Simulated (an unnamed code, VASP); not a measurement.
# EuDy in two plane-wave programs

One calculation is typed for both programs; each brings its own data sets. How far apart do they land? The cell is invented: As first built, before any earlier steps moved the atoms or strained the cell (in the runner's words): it takes the DyHg structure with some of its atoms replaced by other elements, volume scaled by an estimate. It may not be a known or stable phase. Of the first pair: The cell is taken from a series of VASP runs on this material, whose earlier steps may have relaxed, scaled or displaced it; both programs get it as it stands. Valence electrons are named where the data sets of a main pair hold unlike numbers.

Program: the unnamed code. Level of theory: plane waves, with VASP 6.6.1 beside it; PBE with D4. Results are calculated unless marked as measured.

In doubt: a part-filled 4f shell, where there is one, can sit in one of many states (step 3), so energies may not be the lowest and differences between runs may mislead; derivatives with an open 4f shell can jump between states (step 3), which bears on forces and vibrations.

## (1) The starting structure

It takes space group Pm-3m (No. 221, cubic). The conventional cell has a = 4.097 Å, b = 4.097 Å, c = 4.097 Å, α = 90.00°, β = 90.00°, γ = 90.00°. Nearest to Dy lie 8 Eu at 3.55 Å. Eu has 8 Dy at 3.55 Å nearest. As first built, before any earlier steps moved the atoms or strained the cell (in the runner's words): sites of the DyHg structure (space group 221) filled with other elements, volume scaled by an estimate. Farther neighbours are not listed.

As a file:

```xyz
2
Lattice="4.0970 0.0000 0.0000 0.0000 4.0970 0.0000 0.0000 0.0000 4.0970" Properties=species:S:1:pos:R:3 pbc="T T T"
Dy    0.0000    0.0000    0.0000
Eu    2.0485    2.0485    2.0485
```

## (2) VASP: band structure, PBE with D4

A single point takes one fixed geometry, so differences don't come from the geometry; what else differs is listed under the comparison.

Lines of VASP's logs that name or quote its potential files are left out.

Input file INCAR:

```
SYSTEM = EuDy
PREC = Accurate
ENCUT = 450
EDIFF = 1E-06
NELM = 100
ISMEAR = -1
SIGMA = 0.05
LREAL = .FALSE.
ALGO = Normal
GGA = PE
IVDW = 13
ISPIN = 2
MAGMOM = 4.535 -6.572
LMAXMIX = 6
LORBIT = 11
LWAVE = .FALSE.
LCHARG = .FALSE.
```

Input file POSCAR:

```
EuDy
1.0
    4.0970101854      0.0000000000      0.0000000000
    0.0000000000      4.0970101854      0.0000000000
    0.0000000000      0.0000000000      4.0970101854
Dy Eu
1 1
Direct
    0.0000000000      0.0000000000      0.0000000000
    0.5000000000      0.5000000000      0.5000000000
```

Input file KPOINTS:

```
Automatic mesh
0
Gamma
6 6 6
0 0 0
```

Input file KPOINTS_OPT:

```
Line mode
16
Line-mode
Reciprocal
  0.00000000   0.00000000   0.00000000 GAMMA
  0.00000000   0.50000000   0.00000000 X

  0.00000000   0.50000000   0.00000000 X
  0.50000000   0.50000000   0.00000000 M

  0.50000000   0.50000000   0.00000000 M
  0.00000000   0.00000000   0.00000000 GAMMA

  0.00000000   0.00000000   0.00000000 GAMMA
  0.50000000   0.50000000   0.50000000 R

  0.50000000   0.50000000   0.50000000 R
  0.00000000   0.50000000   0.00000000 X

  0.50000000   0.50000000   0.00000000 M
  0.50000000   0.50000000   0.50000000 R
```

PAW data sets: Dy and Eu (PBE family, release 64).

Run with:

```console
$ mpirun -np 1 vasp_std
```

Numbers of over 12 decimals in the logs are rounded to 6 here.

The program printed:

```text
[banner, memory and clock lines left out]
running    1 mpi-ranks, on    1 nodes
 distrk:  each k-point on    1 cores,    1 groups
 distr:  one band on    1 cores,    1 groups

 POSCAR found type information on POSCAR DyEu
 POSCAR found :  2 types and       2 ions
 LDA part: xc-table for (Slater+PW92), standard interpolation
 POSCAR, INCAR and KPOINTS ok, starting setup
 FFT: planning ... GRIDC
 FFT: planning ... GRID_SOFT
 FFT: planning ... GRID
 WAVECAR not read
 entering main loop
       N       E                     dE             d eps       ncg     rms          rms(c)
DAV:   1     0.259456747772E+03    0.25946E+03   -0.11752E+04  2368   0.669E+03
DAV:   2     0.390848886589E+02   -0.22037E+03   -0.21283E+03  2771   0.453E+02
DAV:   3    -0.682906722187E+01   -0.45914E+02   -0.44634E+02  3142   0.249E+02
DAV:   4    -0.144131901227E+02   -0.75841E+01   -0.75086E+01  3615   0.832E+01
DAV:   5    -0.157194019314E+02   -0.13062E+01   -0.12921E+01  3491   0.308E+01    0.474E+01
DAV:   6    -0.703890559346E+02   -0.54670E+02   -0.44988E+02  2194   0.363E+02    0.426E+02
DAV:   7    -0.601192171406E+02    0.10270E+02   -0.45713E+01  3404   0.765E+01    0.449E+02
DAV:   8    -0.590251031622E+02    0.10941E+01   -0.55483E+00  3260   0.140E+01    0.352E+02
DAV:   9    -0.341756225055E+02    0.24849E+02   -0.89086E+01  2893   0.790E+01    0.484E+02
DAV:  10    -0.359507201506E+02   -0.17751E+01   -0.97858E+00  3407   0.219E+01    0.282E+02
DAV:  11    -0.206129381117E+02    0.15338E+02   -0.13540E+02  2694   0.107E+02    0.170E+02
DAV:  12    -0.206445717223E+02   -0.31634E-01   -0.24865E+01  3629   0.480E+01    0.477E+01
DAV:  13    -0.183826506380E+02    0.22619E+01   -0.11685E+01  2960   0.516E+01    0.377E+01
DAV:  14    -0.187405898056E+02   -0.35794E+00   -0.25503E+00  3611   0.169E+01    0.205E+01
[...]
DAV:  50    -0.188373601745E+02   -0.19319E-05   -0.10067E-05  1599   0.237E-02    0.206E+00
DAV:  51    -0.188373707459E+02   -0.10571E-04   -0.17675E-04  3292   0.329E-01    0.559E-01
DAV:  52    -0.188373951641E+02   -0.24418E-04   -0.49772E-05  3502   0.127E-01    0.509E-01
DAV:  53    -0.188373801025E+02    0.15062E-04   -0.74099E-05  3180   0.187E-01    0.397E-01
DAV:  54    -0.188373774228E+02    0.26797E-05   -0.31937E-05  3082   0.804E-02    0.238E-01
DAV:  55    -0.188373741024E+02    0.33204E-05   -0.14015E-05  2332   0.810E-02    0.119E-01
DAV:  56    -0.188373742299E+02   -0.12745E-06   -0.19206E-05  2487   0.654E-02    0.255E-02
DAV:  57    -0.188373751040E+02   -0.87414E-06   -0.81723E-06  1756   0.294E-02
|                                                                             |
|           W    W    AA    RRRRR   N    N  II  N    N   GGGG   !!!           |
|           W    W   A  A   R    R  NN   N  II  NN   N  G    G  !!!           |
|           W    W  A    A  R    R  N N  N  II  N N  N  G       !!!           |
|           W WW W  AAAAAA  RRRRR   N  N N  II  N  N N  G  GGG   !            |
|           WW  WW  A    A  R   R   N   NN  II  N   NN  G    G                |
|           W    W  A    A  R    R  N    N  II  N    N   GGGG   !!!           |
|                                                                             |
|     Your highest band is occupied at some k-points! Unless you are          |
|     performing a calculation for an insulator or semiconductor, without     |
|     unoccupied bands, you have included TOO FEW BANDS!! Please increase     |
|     the parameter NBANDS in file INCAR to ensure that the highest band      |
|     is unoccupied at all k-points. It is always recommended to include      |
|     a few unoccupied bands to accelerate the convergence of                 |
|     molecular-dynamics runs (even for insulators or semiconductors),        |
|     since the presence of unoccupied bands improves wavefunction            |
|     prediction and helps to suppress 'band-crossings'.                      |
|                                                                             |

   1 F= -.19293362E+02 E0= -.19229754E+02  d E =-.127215E+00  mag=    -2.4338
 Start KPOINTS_OPT (optional k-point list driver)
k-point batch [1-20\96]
       N       E                     dE             ncg
DAV:   1    -0.119412954663E+04   -0.10543E+05     2304
DAV:   2    -0.594967325803E+04   -0.47555E+04     2785
DAV:   3    -0.700332119567E+04   -0.10536E+04     3144
DAV:   4    -0.714756097688E+04   -0.14424E+03     3600
DAV:   5    -0.717289349622E+04   -0.25333E+02     3516
DAV:   6    -0.717790498715E+04   -0.50115E+01     3359
DAV:   7    -0.717897354537E+04   -0.10686E+01     3180
DAV:   8    -0.717924049524E+04   -0.26695E+00     3318
DAV:   9    -0.717931798251E+04   -0.77487E-01     3179
DAV:  10    -0.717934401694E+04   -0.26034E-01     3312
DAV:  11    -0.717935376895E+04   -0.97520E-02     3267
DAV:  12    -0.717935742141E+04   -0.36525E-02     3345
DAV:  13    -0.717935900188E+04   -0.15805E-02     3293
DAV:  14    -0.717935960515E+04   -0.60327E-03     3156
DAV:  15    -0.717935988215E+04   -0.27700E-03     2979
DAV:  16    -0.717935999277E+04   -0.11062E-03     2632
DAV:  17    -0.717936005579E+04   -0.63018E-04     2417
DAV:  18    -0.717936008431E+04   -0.28528E-04     2138
DAV:  19    -0.717936010035E+04   -0.16040E-04     2000
DAV:  20    -0.717936010697E+04   -0.66189E-05     1914
DAV:  21    -0.717936011120E+04   -0.42239E-05     1904
DAV:  22    -0.717936011285E+04   -0.16565E-05     1825
DAV:  23    -0.717936011375E+04   -0.89933E-06     1753
[...]
k-point batch [81-96\96]
       N       E                     dE             ncg
DAV:   1     0.189105019683E+04   -0.20447E+05     1888
DAV:   2    -0.157549022911E+04   -0.34665E+04     2087
DAV:   3    -0.231055897221E+04   -0.73507E+03     2484
DAV:   4    -0.241532558887E+04   -0.10477E+03     2824
DAV:   5    -0.243489426664E+04   -0.19569E+02     2676
DAV:   6    -0.243950949592E+04   -0.46152E+01     2699
DAV:   7    -0.244051660287E+04   -0.10071E+01     2468
DAV:   8    -0.244087858141E+04   -0.36198E+00     2710
DAV:   9    -0.244099039158E+04   -0.11181E+00     2482
DAV:  10    -0.244103921127E+04   -0.48820E-01     2736
DAV:  11    -0.244105875275E+04   -0.19541E-01     2536
DAV:  12    -0.244106883452E+04   -0.10082E-01     2800
DAV:  13    -0.244107334775E+04   -0.45132E-02     2512
DAV:  14    -0.244107563882E+04   -0.22911E-02     2760
[...]
DAV:  20    -0.244107788292E+04   -0.42012E-04     1563
DAV:  21    -0.244107790572E+04   -0.22802E-04     1488
DAV:  22    -0.244107791820E+04   -0.12471E-04     1442
DAV:  23    -0.244107792513E+04   -0.69358E-05     1440
DAV:  24    -0.244107792896E+04   -0.38304E-05     1394
DAV:  25    -0.244107793112E+04   -0.21570E-05     1408
DAV:  26    -0.244107793236E+04   -0.12414E-05     1408
DAV:  27    -0.244107793310E+04   -0.74173E-06     1408
```

From OUTCAR (step 2):

```text
ion  position               nearest neighbor table
   1  0.000  0.000  0.000-   2 3.55   2 3.55   2 3.55   2 3.55   2 3.55   2 3.55   2 3.55   2 3.55

  LATTYP: Found a simple cubic cell.
 ALAT       =     4.0970101854

 Subroutine GETGRP returns: Found 48 space group operations
 (whereof 48 operations were pure point group operations)

The static configuration has the point symmetry O_h .

 Found     20 irreducible k-points:

   k-points           NKPTS =     20   k-points in BZ     NKDIM =     20   number of bands    NBANDS=     23

   dimension x,y,z NGX =    28 NGY =   28 NGZ =   28
   dimension x,y,z NGXF=    56 NGYF=   56 NGZF=   56

   ENCUT  =  450.0 eV  33.07 Ry    5.75 a.u.   7.09  7.09  7.09*2*pi/ulx,y,z

   NELECT =      37.0000    total number of electrons

 k-points in reciprocal lattice and weights: Automatic mesh
   0.00000000  0.00000000  0.00000000       0.005
   0.16666667  0.00000000  0.00000000       0.028
   0.33333333  0.00000000  0.00000000       0.028
   0.50000000  0.00000000  0.00000000       0.014
   0.16666667  0.16666667  0.00000000       0.056
   0.33333333  0.16666667  0.00000000       0.111
   0.50000000  0.16666667  0.00000000       0.056
   0.33333333  0.33333333  0.00000000       0.056
   0.50000000  0.33333333  0.00000000       0.056
[...]
0.50000000  0.50000000  0.33333333       0.028
   0.50000000  0.50000000  0.50000000       0.005

 average (electrostatic) potential at core
       1 -39.9094       2 -40.3659

 E-fermi :   2.6566

 spin component 1
 k-point     1 :       0.0000    0.0000    0.0000
  band No.  band energies     occupation
    ...
     14      -0.6783      1.00000
     15      -0.6783      1.00000
     16      -0.2263      1.00000
     17       1.5727      1.00000
     18       1.5727      1.00000
     19       5.0858      0.00000
     20       5.0858      0.00000
     21       5.0858      0.00000
     22       6.8232      0.00000
     23       6.8243      0.00000

 k-point     2 :       0.1667    0.0000    0.0000
  band No.  band energies     occupation
    ...
     14      -0.6779      1.00000
     15      -0.6779      1.00000
     16      -0.2297      1.00000
     17       1.7861      1.00000
     18       1.8113      1.00000
     19       4.9420      0.00000
     20       4.9420      0.00000
     21       5.2263      0.00000
     22       6.2351      0.00000
     23       6.6556      0.00000

 k-point     3 :       0.3333    0.0000    0.0000
  band No.  band energies     occupation
    ...
     14      -0.6772      1.00000
     15      -0.2911      1.00000
     16      -0.2369      1.00000
     17       1.9696      1.00000
     18       2.3880      0.99538
     19       4.7624      0.00000
     20       4.7624      0.00000
     21       4.9650      0.00000
     22       5.5621      0.00000
     23       6.0278      0.00000

 k-point     4 :       0.5000    0.0000    0.0000
  band No.  band energies     occupation
    ...
     13      -0.6765      1.00000
     14      -0.6765      1.00000
     15      -0.2405      1.00000
     16       0.9404      1.00000
     17       1.2060      1.00000
     18       3.0015      0.00101
     19       4.0721      0.00000
     20       4.7393      0.00000
     21       4.7393      0.00000
     22       5.6188      0.00000
    ...

 k-point     5 :       0.1667    0.1667    0.0000
  band No.  band energies     occupation
    ...
     14      -0.6848      1.00000
     15      -0.6769      1.00000
     16      -0.2318      1.00000
     17       1.9394      1.00000
     18       2.0815      0.99999
     19       4.5463      0.00000
     20       4.5866      0.00000
     21       5.4712      0.00000
     22       5.8520      0.00000
     23       6.4789      0.00000

 k-point     6 :       0.3333    0.1667    0.0000
  band No.  band energies     occupation
    ...
     14      -0.6748      1.00000
     15      -0.2360      1.00000
     16      -0.0357      1.00000
     17       2.0215      1.00000
     18       2.6027      0.74626
     19       4.0786      0.00000
     20       4.2659      0.00000
     21       4.9845      0.00000
     22       5.3531      0.00000
     23       5.9966      0.00000

  DFT-D4 for vdW energy calculation

  Edisp (eV):   -0.45599

  Total      -0.13042    -0.13042    -0.13042    -0.00000     0.00000     0.00000
  in kB      -3.03851    -3.03851    -3.03851    -0.00000     0.00000     0.00000
  external pressure =       -3.04 kB  Pullay stress =        0.00 kB

  energy-cutoff  :      450.00
  volume of cell :       68.77
      direct lattice vectors                 reciprocal lattice vectors
     4.097010185  0.000000000  0.000000000     0.244080428  0.000000000  0.000000000
     0.000000000  4.097010185  0.000000000     0.000000000  0.244080428  0.000000000
     0.000000000  0.000000000  4.097010185     0.000000000  0.000000000  0.244080428

 POSITION                                       TOTAL-FORCE (eV/Angst)
 -----------------------------------------------------------------------------------
      0.00000      0.00000      0.00000         0.000000      0.000000      0.000000
      2.04851      2.04851      2.04851         0.000000      0.000000      0.000000
 -----------------------------------------------------------------------------------
    total drift:                                0.000000      0.000000      0.000000

  FREE ENERGIE OF THE ION-ELECTRON SYSTEM (eV)
  ---------------------------------------------------
  free  energy   TOTEN  =       -19.2933618149 eV

  energy  without entropy=      -19.1661471299  energy(sigma->0) =      -19.22975447

 total charge
# of ion       s       p       d       f       tot
--------------------------------------------------
    1        2.168   5.799   0.465   9.307  17.740
    2        2.093   5.693   0.404   6.570  14.760
--------------------------------------------------
tot          4.262  11.492   0.869  15.877  32.500

 magnetization (x)
# of ion       s       p       d       f       tot
--------------------------------------------------
    1        0.017  -0.067   0.036   4.552   4.538
    2       -0.000   0.100  -0.124  -6.558  -6.583
--------------------------------------------------
tot          0.016   0.033  -0.088  -2.006  -2.044

[... 6 further parts left out ...]
```

The magnetic state follows from one typed start and may not be the lowest. The k-mesh is coarse for a metal. Without U or exact exchange, f electrons of an open shell come out too delocalised. Spin-orbit coupling is off here; with elements this heavy it splits and shifts levels by tenths of an eV or more. LASPH is off, so gradient terms of the non-spherical density inside the spheres are left out; for open d or f shells this can shift gaps and moments. Dispersion corrections of this kind ignore metallic screening and tend to overbind metals.

## Rerun: too few bands and LASPH was left off

The log of VASP's band run in step 2 has this warning:

```text
 -----------------------------------------------------------------------------
|                                                                             |
|           W    W    AA    RRRRR   N    N  II  N    N   GGGG   !!!           |
|           W    W   A  A   R    R  NN   N  II  NN   N  G    G  !!!           |
|           W    W  A    A  R    R  N N  N  II  N N  N  G       !!!           |
|           W WW W  AAAAAA  RRRRR   N  N N  II  N  N N  G  GGG   !            |
|           WW  WW  A    A  R   R   N   NN  II  N   NN  G    G                |
|           W    W  A    A  R    R  N    N  II  N    N   GGGG   !!!           |
|                                                                             |
|     Your highest band is occupied at some k-points! Unless you are          |
|     performing a calculation for an insulator or semiconductor, without     |
|     unoccupied bands, you have included TOO FEW BANDS!! Please increase     |
|     the parameter NBANDS in file INCAR to ensure that the highest band      |
|     is unoccupied at all k-points. It is always recommended to include      |
|     a few unoccupied bands to accelerate the convergence of                 |
|     molecular-dynamics runs (even for insulators or semiconductors),        |
|     since the presence of unoccupied bands improves wavefunction            |
|     prediction and helps to suppress 'band-crossings'.                      |
|                                                                             |
 -----------------------------------------------------------------------------
```

With 23 bands, the top one's occupation isn't zero at some k points. With no empty band above it, the run can't tell whether further states should be occupied. If they should, the Fermi level and all that follows from it are off.

The input of the same run doesn't set LASPH, which is off by default. Inside the PAW spheres, exchange and correlation then miss part of what the density's non-spherical shape contributes. That usually matters most for d and f shells, such as those of Dy and Eu, and VASP doesn't warn of it.

The rerun has more bands and turns LASPH on. Changes to INCAR:

```diff
+KPAR = 2
+NBANDS = 40
+LASPH = .TRUE.
```

KPAR shares the k points among the ranks. Started by `mpirun -np 2 vasp_std`, its self-consistent cycle, ahead of the band path, ends with:

```text
DAV:  75    -0.190945557568E+02   -0.21082E-05   -0.22759E-06  3440   0.313E-02    0.484E-02
DAV:  76    -0.190945789792E+02   -0.23222E-04   -0.91512E-06  4720   0.749E-02    0.379E-02
DAV:  77    -0.190945795858E+02   -0.60656E-06   -0.71197E-07  2296   0.129E-02
   1 F= -.19550566E+02 E0= -.19492214E+02  d E =-.116705E+00  mag=    -2.4414
```

Before and after:

| run | bands | LASPH | pressure (GPa) | largest atomic moment (μB) |
| --- | --- | --- | --- | --- |
| first run | 23 | off | -0.30 | 6.583 |
| the same again | 23 | off | -0.32 | 6.583 |
| rerun | 40 | on | 0.22 | 6.584 |

The warning on the bands is gone from the rerun's log. The first run was on 1 MPI rank of AMD EPYC 7R43 (Zen 3), shared host. The new runs used another build of VASP 6.6.1, on 2 MPI ranks of AMD EPYC (Zen 3) in a virtual machine, shared host.

The pressure goes from -0.30 to 0.22 GPa. An open f shell has many self-consistent states close together, and a small change of settings can tip a run from one into another. So part of these changes can be a change of state, and no run here is shown to hold the lowest.

(Continued in part 2 of 3.)

[Lines on the potential files, build, host, timing and source positions are cut from VASP's logs without a mark.]

[Logs are printed without paths, hosts, clocks, repeated set-up lines and the standing remarks that a program may print on its own settings, such as how far it seeks lower states.]

[Hosts, paths, dates, database ids (printed as entryN), source tags and the programs' standing remarks are cut or masked in the printed files.]

[VASP runs that did not converge can be left out without a line of their own.]
